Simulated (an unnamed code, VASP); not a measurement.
# Li in two plane-wave programs

One calculation is typed for both programs; each brings its own data sets. How far apart do they land? The cell is taken from a series of runs on this material, whose earlier steps may have relaxed, scaled, displaced or heated it; both programs get it as it stands.

Calculated with the unnamed code; plane waves, with VASP 6.6.1 beside it; PBE.

**1. The starting structure**

The cell holds 3 atoms: 3 Li. Cell: a = 2.975 Å, b = 2.975 Å, c = 32.436 Å, α = 90.0°, β = 90.0°, γ = 90.0°. Vacuum lies along c.

Coordinates:

```
Li
1.0
     2.97495    0.00000    0.00000
     0.00000    2.97495    0.00000
     0.00000    0.00000   32.43598
Li
3
Direct
  0.00000 0.00000 0.18645
  0.50000 0.50000 0.25419
  0.00000 0.00000 0.32193
```

**2. VASP: zone-centre phonons, PBE**

Second derivatives magnify differences that forces hide, and they need a tight electronic threshold.

Lines of VASP's logs that name or quote its potential files are left out.

Input file INCAR:

```
SYSTEM = Li
PREC = Accurate
ENCUT = 750
EDIFF = 1E-08
NELM = 120
ISMEAR = 1
SIGMA = 0.15
LREAL = .FALSE.
ALGO = Normal
GGA = PE
NBANDS = 10
LORBIT = 11
LWAVE = .FALSE.
LCHARG = .FALSE.
ISIF = 2
LDIPOL = .TRUE.
IDIPOL = 3
DIPOL = 0.5 0.5 0.254
LVHAR = .TRUE.
IBRION = 8
LASPH = .TRUE.
GGA_COMPAT = .FALSE.
NELMDL = -8
KPAR = 2
```

Input file POSCAR:

```
Li
1.0
    2.9749506271      0.0000000000      0.0000000000
    0.0000000000      2.9749506271      0.0000000000
    0.0000000000      0.0000000000     32.4359833239
Li
3
Direct
    0.0000000000      0.0000000000      0.1864510301
    0.5000000000      0.5000000000      0.2541930028
    0.0000000000      0.0000000000      0.3219349755
```

Input file KPOINTS:

```
Automatic mesh
0
Gamma
12 12 1
0 0 0
```

Potentials, in the order of the species: Li_sv (PBE family, release 64).

Command:

```console
> mpirun -np 2 vasp_std
```

Numbers of over 12 decimals in the logs are rounded to 6 here.

Log:

```text
[banner, memory and clock lines left out]
running    2 mpi-ranks, on    1 nodes
 distrk:  each k-point on    1 cores,    2 groups
 distr:  one band on    1 cores,    1 groups

 POSCAR found type information on POSCAR Li
 POSCAR found :  1 types and       3 ions
 LDA part: xc-table for (Slater+PW92), standard interpolation
 POSCAR, INCAR and KPOINTS ok, starting setup
 FFT: planning ... GRIDC
 FFT: planning ... GRID_SOFT
 FFT: planning ... GRID
 WAVECAR not read
 entering main loop
       N       E                     dE             d eps       ncg     rms          rms(c)
DAV:   1     0.238959793521E+02    0.23896E+02   -0.53387E+03   584   0.772E+02
DAV:   2     0.270049411338E+01   -0.21195E+02   -0.20141E+02   836   0.131E+02
DAV:   3    -0.481196669017E+01   -0.75125E+01   -0.74673E+01  1082   0.525E+01
DAV:   4    -0.583362752937E+01   -0.10217E+01   -0.10194E+01   822   0.289E+01
DAV:   5    -0.596688764680E+01   -0.13326E+00   -0.13321E+00   948   0.789E+00
DAV:   6    -0.596967427957E+01   -0.27866E-02   -0.27865E-02   818   0.131E+00
DAV:   7    -0.596972288147E+01   -0.48602E-04   -0.48602E-04   900   0.185E-01
DAV:   8    -0.596972418412E+01   -0.13026E-05   -0.13021E-05   954   0.283E-02    0.156E+00
DAV:   9    -0.534789406193E+01    0.62183E+00   -0.11456E+00   624   0.223E+00    0.758E-01
DAV:  10    -0.519441005763E+01    0.15348E+00   -0.47625E-01   770   0.156E+00    0.418E-01
DAV:  11    -0.517798236334E+01    0.16428E-01   -0.36305E-02   760   0.545E-01    0.174E-01
DAV:  12    -0.516161807593E+01    0.16364E-01   -0.70543E-02   756   0.566E-01    0.165E-01
DAV:  13    -0.516433395225E+01   -0.27159E-02   -0.14246E-03   790   0.163E-01    0.117E-01
DAV:  14    -0.516757262126E+01   -0.32387E-02   -0.13907E-02   712   0.336E-01    0.523E-02
[...]
DAV:  21    -0.516897102119E+01   -0.10665E-04   -0.64199E-07   684   0.226E-03    0.475E-04
DAV:  22    -0.516897169141E+01   -0.67022E-06   -0.11015E-07   852   0.822E-04    0.194E-04
DAV:  23    -0.516897416804E+01   -0.24766E-05   -0.95513E-08   712   0.641E-04    0.110E-04
DAV:  24    -0.516897459644E+01   -0.42840E-06   -0.53940E-09   668   0.235E-04    0.791E-05
DAV:  25    -0.516897498552E+01   -0.38908E-06   -0.11055E-08   572   0.206E-04    0.166E-05
DAV:  26    -0.516897500707E+01   -0.21550E-07   -0.39980E-10   638   0.950E-05    0.115E-05
DAV:  27    -0.516897503591E+01   -0.28846E-07   -0.49320E-10   520   0.522E-05    0.527E-06
DAV:  28    -0.516897503891E+01   -0.29956E-08    0.27544E-11   568   0.228E-05
   1 F= -.51689750E+01 E0= -.51685196E+01  d E =-.136643E-02
 Linear response reoptimize wavefunctions to high precision
DAV:   1    -0.516897504046E+01   -0.15524E-08    0.11633E-10   640   0.116E-05
DAV:   2    -0.516897504048E+01   -0.14097E-10    0.12588E-10   508   0.434E-06
 Linear response DOF=           4
 Linear response progress:
  Degree of freedom:   1/  4
       N       E                     dE             d eps       ncg     rms          rms(c)
RMM:   1    -0.187256293644E+00   -0.18726E+00    0.15571E+00  1148   0.163E+01
RMM:   2    -0.191451094913E+00   -0.41948E-02   -0.23933E-02  1746   0.124E+00    0.193E-02
RMM:   3    -0.191710679074E+00   -0.25958E-03   -0.34437E-03  2035   0.447E-01    0.109E-02
RMM:   4    -0.191699956774E+00    0.10722E-04   -0.49583E-04  2139   0.197E-01    0.377E-03
RMM:   5    -0.191711857027E+00   -0.11900E-04   -0.12690E-04  2171   0.942E-02    0.257E-03
RMM:   6    -0.191719519951E+00   -0.76629E-05   -0.28490E-05  2297   0.467E-02    0.229E-03
RMM:   7    -0.191745483939E+00   -0.25964E-04   -0.27276E-06  2115   0.117E-02    0.666E-04
RMM:   8    -0.191757691422E+00   -0.12207E-04   -0.13227E-05  2211   0.512E-03    0.247E-04
RMM:   9    -0.191755886677E+00    0.18047E-05   -0.49636E-06  2276   0.247E-03    0.154E-04
RMM:  10    -0.191758138893E+00   -0.22522E-05   -0.59943E-06  2435   0.127E-03    0.564E-05
RMM:  11    -0.191759679387E+00   -0.15405E-05   -0.62867E-06  2317   0.804E-04    0.522E-05
RMM:  12    -0.191759098548E+00    0.58084E-06   -0.82150E-06  2330   0.549E-04    0.139E-05
RMM:  13    -0.191758952075E+00    0.14647E-06   -0.68610E-06  2406   0.393E-04    0.547E-06
RMM:  14    -0.191759016915E+00   -0.64839E-07   -0.73005E-06  2454   0.302E-04    0.374E-06
RMM:  15    -0.191759057080E+00   -0.40165E-07   -0.66805E-06  2483   0.249E-04    0.338E-06
RMM:  16    -0.191758989710E+00    0.67370E-07   -0.66931E-06  2359   0.219E-04    0.664E-06
RMM:  17    -0.191759098796E+00   -0.10909E-06   -0.63333E-06  2328   0.200E-04    0.258E-06
RMM:  18    -0.191759099531E+00   -0.73466E-09   -0.62842E-06  2313   0.178E-04    0.321E-06
RMM:  19    -0.191759099634E+00   -0.10314E-09   -0.60006E-06  2089   0.165E-04    0.373E-06
RMM:  20    -0.191759127957E+00   -0.28323E-07   -0.58592E-06  2217   0.157E-04    0.303E-06
RMM:  21    -0.191759139858E+00   -0.11901E-07   -0.55720E-06  2071   0.148E-04    0.291E-06
RMM:  22    -0.191759144882E+00   -0.50242E-08   -0.53822E-06  1992   0.142E-04    0.320E-06
 first order change of Fermi-energy  -0.51119E-03
 force on displaced ion       1 direction 1 :  -0.311   0.000  -0.001
 Linear response progress:
  Degree of freedom:   2/  4
       N       E                     dE             d eps       ncg     rms          rms(c)
RMM:   1    -0.199867849364E+00   -0.19987E+00    0.21670E-01   734   0.135E+01
RMM:   2    -0.202299242439E+00   -0.24314E-02   -0.18790E-02  1127   0.129E+00    0.175E-01
RMM:   3    -0.222848248825E+00   -0.20549E-01   -0.19723E-02  1251   0.732E-01    0.380E-01
RMM:   4    -0.197624795239E+00    0.25223E-01   -0.34137E-03  1223   0.366E-01    0.227E-02
RMM:   5    -0.197592456694E+00    0.32339E-04   -0.25501E-04  1250   0.103E-01    0.190E-02
RMM:   6    -0.197610515873E+00   -0.18059E-04   -0.62168E-05  1354   0.360E-02    0.109E-02
RMM:   7    -0.197643220522E+00   -0.32705E-04    0.17552E-06  1350   0.175E-02    0.346E-03
RMM:   8    -0.197655793453E+00   -0.12573E-04    0.86251E-06  1453   0.786E-03    0.255E-03
RMM:   9    -0.197681994677E+00   -0.26201E-04   -0.79730E-06  1315   0.667E-03    0.177E-03
RMM:  10    -0.197681650210E+00    0.34447E-06   -0.15091E-06  1346   0.315E-03    0.883E-04
RMM:  11    -0.197681558450E+00    0.91760E-07   -0.32315E-07  1343   0.251E-03    0.543E-04
RMM:  12    -0.197682692253E+00   -0.11338E-05    0.57529E-07  1455   0.152E-03    0.399E-04
RMM:  13    -0.197684025532E+00   -0.13333E-05   -0.12703E-06  1421   0.116E-03    0.288E-04
RMM:  14    -0.197685045940E+00   -0.10204E-05    0.21850E-06  1435   0.760E-04    0.276E-04
[...]
RMM:  22    -0.197684825894E+00    0.25950E-08    0.29773E-07  1404   0.810E-05    0.854E-06
RMM:  23    -0.197684853618E+00   -0.27725E-07    0.24257E-07  1387   0.736E-05    0.397E-06
RMM:  24    -0.197684861138E+00   -0.75200E-08    0.20822E-07  1430   0.626E-05    0.301E-06
RMM:  25    -0.197684877214E+00   -0.16076E-07    0.17234E-07  1369   0.564E-05    0.154E-06
RMM:  26    -0.197684879695E+00   -0.24813E-08    0.14210E-07  1386   0.511E-05    0.833E-07
RMM:  27    -0.197684881303E+00   -0.16080E-08    0.11596E-07  1242   0.474E-05    0.119E-06
RMM:  28    -0.197684882664E+00   -0.13605E-08    0.10108E-07  1250   0.448E-05    0.131E-06
RMM:  29    -0.197684883704E+00   -0.10400E-08    0.80283E-08  1198   0.429E-05    0.123E-06
 first order change of Fermi-energy   0.21679E+00
 force on displaced ion       1 direction 3 :  -0.000  -0.000  -0.822
 Linear response progress:
  Degree of freedom:   3/  4
       N       E                     dE             d eps       ncg     rms          rms(c)
RMM:   1    -0.186752678060E+00   -0.18675E+00    0.14458E+00  1352   0.123E+01
RMM:   2    -0.190251713132E+00   -0.34990E-02   -0.22877E-02  1820   0.905E-01    0.229E-02
RMM:   3    -0.190595433655E+00   -0.34372E-03   -0.33864E-03  1945   0.317E-01    0.117E-02
RMM:   4    -0.190591990120E+00    0.34435E-05   -0.56143E-04  2032   0.139E-01    0.236E-03
RMM:   5    -0.190611240423E+00   -0.19250E-04   -0.24875E-05  2092   0.206E-02    0.121E-03
RMM:   6    -0.190633174332E+00   -0.21934E-04   -0.46641E-06  2105   0.896E-03    0.637E-04
RMM:   7    -0.190660201457E+00   -0.27027E-04   -0.22431E-08  2093   0.524E-03    0.183E-04
RMM:   8    -0.190664540619E+00   -0.43392E-05    0.73245E-06  2252   0.179E-03    0.762E-05
RMM:   9    -0.190663443949E+00    0.10967E-05    0.10353E-06  2306   0.879E-04    0.392E-05
RMM:  10    -0.190663531076E+00   -0.87127E-07    0.30435E-06  2381   0.516E-04    0.350E-05
RMM:  11    -0.190663668239E+00   -0.13716E-06    0.21398E-07  2259   0.322E-04    0.281E-05
RMM:  12    -0.190664253891E+00   -0.58565E-06    0.10834E-06  2071   0.239E-04    0.142E-05
RMM:  13    -0.190664227263E+00    0.26627E-07   -0.29443E-07  2096   0.186E-04    0.162E-05
RMM:  14    -0.190664042078E+00    0.18519E-06    0.27151E-07  2167   0.118E-04    0.680E-06
RMM:  15    -0.190663827536E+00    0.21454E-06   -0.30731E-07  2116   0.976E-05    0.104E-05
RMM:  16    -0.190663973931E+00   -0.14640E-06   -0.11965E-07  2184   0.703E-05    0.513E-06
RMM:  17    -0.190663967689E+00    0.62423E-08   -0.11614E-07  2238   0.520E-05    0.587E-06
RMM:  18    -0.190663968677E+00   -0.98787E-09   -0.71958E-08  1881   0.425E-05    0.630E-06
 first order change of Fermi-energy   0.53565E-04
 force on displaced ion       2 direction 1 :  -0.695   0.000   0.000
 Linear response progress:
  Degree of freedom:   4/  4
       N       E                     dE             d eps       ncg     rms          rms(c)
RMM:   1    -0.200608453472E+00   -0.20061E+00    0.19892E+00   966   0.145E+01
RMM:   2    -0.201551844467E+00   -0.94339E-03   -0.70048E-02  1201   0.127E+00    0.137E-01
RMM:   3    -0.200592877674E+00    0.95897E-03    0.74370E-02  1346   0.675E-01    0.311E-01
RMM:   4    -0.193408732705E+00    0.71841E-02   -0.23674E-03  1079   0.345E-01    0.271E-02
RMM:   5    -0.193384874117E+00    0.23859E-04   -0.95523E-04  1149   0.149E-01    0.120E-02
RMM:   6    -0.193375942147E+00    0.89320E-05   -0.49304E-04  1307   0.909E-02    0.629E-03
RMM:   7    -0.193374310199E+00    0.16319E-05   -0.27736E-04  1356   0.489E-02    0.333E-03
RMM:   8    -0.193387077920E+00   -0.12768E-04   -0.24718E-04  1360   0.349E-02    0.168E-03
RMM:   9    -0.193401657701E+00   -0.14580E-04   -0.29383E-04  1447   0.296E-02    0.855E-04
RMM:  10    -0.193400393715E+00    0.12640E-05   -0.21868E-04  1426   0.260E-02    0.483E-04
RMM:  11    -0.193393186575E+00    0.72071E-05   -0.18840E-04  1461   0.235E-02    0.424E-04
RMM:  12    -0.193391733679E+00    0.14529E-05   -0.15108E-04  1462   0.212E-02    0.167E-04
RMM:  13    -0.193393371596E+00   -0.16379E-05   -0.12788E-04  1490   0.195E-02    0.124E-04
RMM:  14    -0.193393101766E+00    0.26983E-06   -0.10763E-04  1465   0.181E-02    0.528E-05
[...]
RMM:  20    -0.193393719004E+00   -0.31867E-06   -0.61225E-05  1468   0.134E-02    0.621E-05
RMM:  21    -0.193393834357E+00   -0.11535E-06   -0.58977E-05  1486   0.130E-02    0.107E-04
RMM:  22    -0.193394135331E+00   -0.30097E-06   -0.57087E-05  1491   0.126E-02    0.117E-04
RMM:  23    -0.193395345041E+00   -0.12097E-05   -0.55868E-05  1376   0.123E-02    0.128E-04
RMM:  24    -0.193397203243E+00   -0.18582E-05   -0.54918E-05  1317   0.120E-02    0.164E-04
RMM:  25    -0.193397583630E+00   -0.38039E-06   -0.54481E-05  1503   0.117E-02    0.180E-04
RMM:  26    -0.193397820772E+00   -0.23714E-06   -0.54024E-05  1483   0.114E-02    0.196E-04
RMM:  27    -0.193398180897E+00   -0.36012E-06   -0.53934E-05  1358   0.112E-02    0.165E-04
 first order change of Fermi-energy   0.34922E-01
 force on displaced ion       2 direction 3 :  -0.000   0.000  -1.532
 Linear response finished
```

From OUTCAR (step 2):

```text
ion  position               nearest neighbor table
   1  0.000  0.000  0.186-
   2  0.500  0.500  0.254-
   3  0.000  0.000  0.322-

  LATTYP: Found a simple tetragonal cell.
 ALAT       =     2.9749506271
 C/A-ratio  =    10.9030324834

 Subroutine GETGRP returns: Found 16 space group operations
 (whereof  8 operations were pure point group operations)

The static configuration has the point symmetry C_4v.
 The point group associated with its full space group is D_4h.

 Found     28 irreducible k-points:

   k-points           NKPTS =     28   k-points in BZ     NKDIM =     28   number of bands    NBANDS=     10

   dimension x,y,z NGX =    28 NGY =   28 NGZ =  294
   dimension x,y,z NGXF=    56 NGYF=   56 NGZF=  588

   ENCUT  =  750.0 eV  55.12 Ry    7.42 a.u.   6.64  6.64 72.43*2*pi/ulx,y,z

   NELECT =       9.0000    total number of electrons

 k-points in reciprocal lattice and weights: Automatic mesh
   0.00000000  0.00000000  0.00000000       0.007
   0.08333333  0.00000000  0.00000000       0.028
   0.16666667  0.00000000  0.00000000       0.028
   0.25000000  0.00000000  0.00000000       0.028
   0.33333333  0.00000000  0.00000000       0.028
   0.41666667  0.00000000  0.00000000       0.028
   0.50000000  0.00000000  0.00000000       0.014
   0.08333333  0.08333333  0.00000000       0.028
   0.16666667  0.08333333  0.00000000       0.056
[...]
0.50000000  0.41666667  0.00000000       0.028
   0.50000000  0.50000000  0.00000000       0.007

 dipolmoment           0.000000      0.000000     -0.000000 electrons x Angstroem

 average (electrostatic) potential at core
       1 -68.4377       2 -67.8522       3 -68.4377

  Total       -0.0476052     -0.0476052     -0.0502323      0.0000000     -0.0000000     -0.0000000
  in kB       -0.2656920     -0.2656920     -0.2803540      0.0000000     -0.0000000     -0.0000000
  external PRESSURE =      -0.2705793 kB  Pullay stress =       0.0000000 kB

  energy-cutoff  :      750.00
  volume of cell :      287.07
      direct lattice vectors                 reciprocal lattice vectors
     2.974950627  0.000000000  0.000000000     0.336140032  0.000000000  0.000000000
     0.000000000  2.974950627  0.000000000     0.000000000  0.336140032  0.000000000
     0.000000000  0.000000000 32.435983324     0.000000000  0.000000000  0.030829958

 POSITION                                       TOTAL-FORCE (eV/Angst)
 -----------------------------------------------------------------------------------
      0.00000      0.00000      6.04772        -0.000000      0.000000      0.000435
      1.48748      1.48748      8.24500         0.000000     -0.000000      0.000000
      0.00000      0.00000     10.44228         0.000000      0.000000     -0.000435
 -----------------------------------------------------------------------------------
    total drift:                                0.000000      0.000000     -0.000006

 Eigenvectors and eigenvalues of the dynamical matrix
 ----------------------------------------------------

   1 f  =    9.225040 THz    57.962635 2PiTHz  307.714210 cm-1    38.151682 meV
             X         Y         Z           dx          dy          dz
      0.000000  0.000000  6.047723     0.000000    0.000000   -0.431176
      1.487475  1.487475  8.245000    -0.000000   -0.000000    0.792575
      0.000000  0.000000 10.442277     0.000000    0.000000   -0.431176

   2 f  =    6.019712 THz    37.822967 2PiTHz  200.795982 cm-1    24.895518 meV
             X         Y         Z           dx          dy          dz
      0.000000  0.000000  6.047723     0.333118    0.233929   -0.000000
      1.487475  1.487475  8.245000    -0.669174   -0.469921   -0.000000
      0.000000  0.000000 10.442277     0.333118    0.233929    0.000000

   3 f  =    6.019712 THz    37.822967 2PiTHz  200.795982 cm-1    24.895518 meV
             X         Y         Z           dx          dy          dz
      0.000000  0.000000  6.047723     0.233929   -0.333118   -0.000000
      1.487475  1.487475  8.245000    -0.469921    0.669174   -0.000000
      0.000000  0.000000 10.442277     0.233929   -0.333118   -0.000000

   4 f  =    5.077798 THz    31.904743 2PiTHz  169.377097 cm-1    21.000074 meV
             X         Y         Z           dx          dy          dz
      0.000000  0.000000  6.047723    -0.000000   -0.000000   -0.707107
      1.487475  1.487475  8.245000     0.000000    0.000000   -0.000000
      0.000000  0.000000 10.442277     0.000000    0.000000    0.707107

   5 f  =    3.115888 THz    19.577702 2PiTHz  103.934840 cm-1    12.886272 meV
             X         Y         Z           dx          dy          dz
      0.000000  0.000000  6.047723    -0.494433   -0.505505    0.000000
      1.487475  1.487475  8.245000    -0.000000   -0.000000    0.000000
      0.000000  0.000000 10.442277     0.494433    0.505505   -0.000000

   6 f  =    3.115888 THz    19.577702 2PiTHz  103.934840 cm-1    12.886272 meV
             X         Y         Z           dx          dy          dz
      0.000000  0.000000  6.047723    -0.505505    0.494433   -0.000000
      1.487475  1.487475  8.245000    -0.000000    0.000000   -0.000000
      0.000000  0.000000 10.442277     0.505505   -0.494433   -0.000000

   7 f/i=    0.012477 THz     0.078395 2PiTHz    0.416187 cm-1     0.051601 meV
             X         Y         Z           dx          dy          dz
      0.000000  0.000000  6.047723     0.027964   -0.577519   -0.000000
      1.487475  1.487475  8.245000     0.027841   -0.574983   -0.000000
      0.000000  0.000000 10.442277     0.027964   -0.577519   -0.000000

   8 f/i=    0.012477 THz     0.078395 2PiTHz    0.416187 cm-1     0.051601 meV
             X         Y         Z           dx          dy          dz
      0.000000  0.000000  6.047723    -0.577519   -0.027964    0.000000
      1.487475  1.487475  8.245000    -0.574983   -0.027841    0.000000
      0.000000  0.000000 10.442277    -0.577519   -0.027964    0.000000

   9 f/i=    0.371938 THz     2.336954 2PiTHz   12.406511 cm-1     1.538211 meV
             X         Y         Z           dx          dy          dz
      0.000000  0.000000  6.047723    -0.000000    0.000000   -0.560435
      1.487475  1.487475  8.245000    -0.000000    0.000000   -0.609775
      0.000000  0.000000 10.442277    -0.000000    0.000000   -0.560435

 ELASTIC MODULI CONTR FROM IONIC RELAXATION (kBar)
 Direction    XX          YY          ZZ          XY          YZ          ZX
 --------------------------------------------------------------------------------
 XX          -8.6871     -8.6871    -20.1816      0.0000     -0.0000      0.0000
 YY          -8.6871     -8.6871    -20.1816      0.0000     -0.0000      0.0000
 ZZ         -20.1816    -20.1816    -46.8855      0.0000     -0.0000      0.0000
 XY           0.0000      0.0000      0.0000      0.0000      0.0000      0.0000
 YZ          -0.0000     -0.0000     -0.0000      0.0000    -10.7037     -0.0000
 ZX           0.0000      0.0000      0.0000      0.0000     -0.0000    -10.5619
 --------------------------------------------------------------------------------

 vacuum level on the upper side and lower side of the slab         0.905         0.905
```

This run has no spin polarisation. Its electron count is odd, so without a moment it is a metal by construction. Energies printed during the response cycles are not total energies of the cell.

**Correction: the dipole correction in a response run**

The input of VASP's phonon run in step 2 combines linear response (IBRION = 8) with the dipole correction (LDIPOL). VASP doesn't warn of that, but in this version the combination can spoil the modes that move atoms along the normal. The modes show it: a free slab can be moved in any direction at no cost, so three of them must be zero, yet only two lie within 10 cm⁻¹ of zero.

The rerun leaves the dipole correction out. Changes to INCAR:

```diff
-LDIPOL = .TRUE.
-IDIPOL = 3
-DIPOL = 0.5 0.5 0.254
-LVHAR = .TRUE.
-KPAR = 2
+KPAR = 4
```

KPAR shares the k points among the ranks. Before and after:

| run | LDIPOL |
| --- | --- |
| first run | on |
| on the first run's build | off |
| rerun | off |
| finite displacements | on |

The modes in cm⁻¹, with imaginary ones negative and each column sorted, so that a row need not be the same vibration throughout:

| no. | first run | on the first run's build | rerun | finite displacements |
| --- | --- | --- | --- | --- |
| 1 | -12.4 | -5.7 | -1.0 | -0.2 |
| 2 | -0.4 | -0.5 | -0.6 | -0.1 |
| 3 | -0.4 | -0.5 | -0.6 | -0.1 |
| 4 | 103.9 | 103.8 | 103.6 | 103.4 |
| 5 | 103.9 | 103.8 | 103.6 | 103.4 |
| 6 | 169.4 | 169.6 | 169.6 | 169.8 |
| 7 | 200.8 | 200.7 | 200.6 | 199.3 |
| 8 | 200.8 | 200.7 | 200.6 | 199.3 |
| 9 | 307.7 | 310.4 | 303.7 | 302.7 |

Finite displacements (IBRION = 6) are an independent check, and do work with the dipole correction. Row by row, the rerun and that check differ by at most 1.3 cm⁻¹. On the first run's build of VASP, leaving the correction out isn't enough. That build's linear response has a second fault on this input, which the other build doesn't show. The first run was on 2 MPI ranks of AMD EPYC 9R45 (Zen 5), shared host. The other new runs used another build of VASP 6.6.1, on 4 MPI ranks of AMD EPYC (Zen 3) in a virtual machine, shared host.

Row by row, the first run and the rerun differ most at no. 1 (-12.4 against -1.0 cm⁻¹). These values supersede the first ones. Other numbers and conclusions above still rest on the first settings, and may be off too.

[end of part 1 of 2]

[Lines on the potential files, build, host, timing and source positions are cut from VASP's logs without a mark.]

[Logs are printed without paths, hosts, clocks, repeated set-up lines and the standing remarks that a program may print on its own settings, such as how far it seeks lower states.]

[Hosts, paths, dates, database ids (printed as entryN), source tags and the programs' standing remarks are cut or masked in the printed files.]

[VASP runs that did not converge can be left out without a line of their own.]
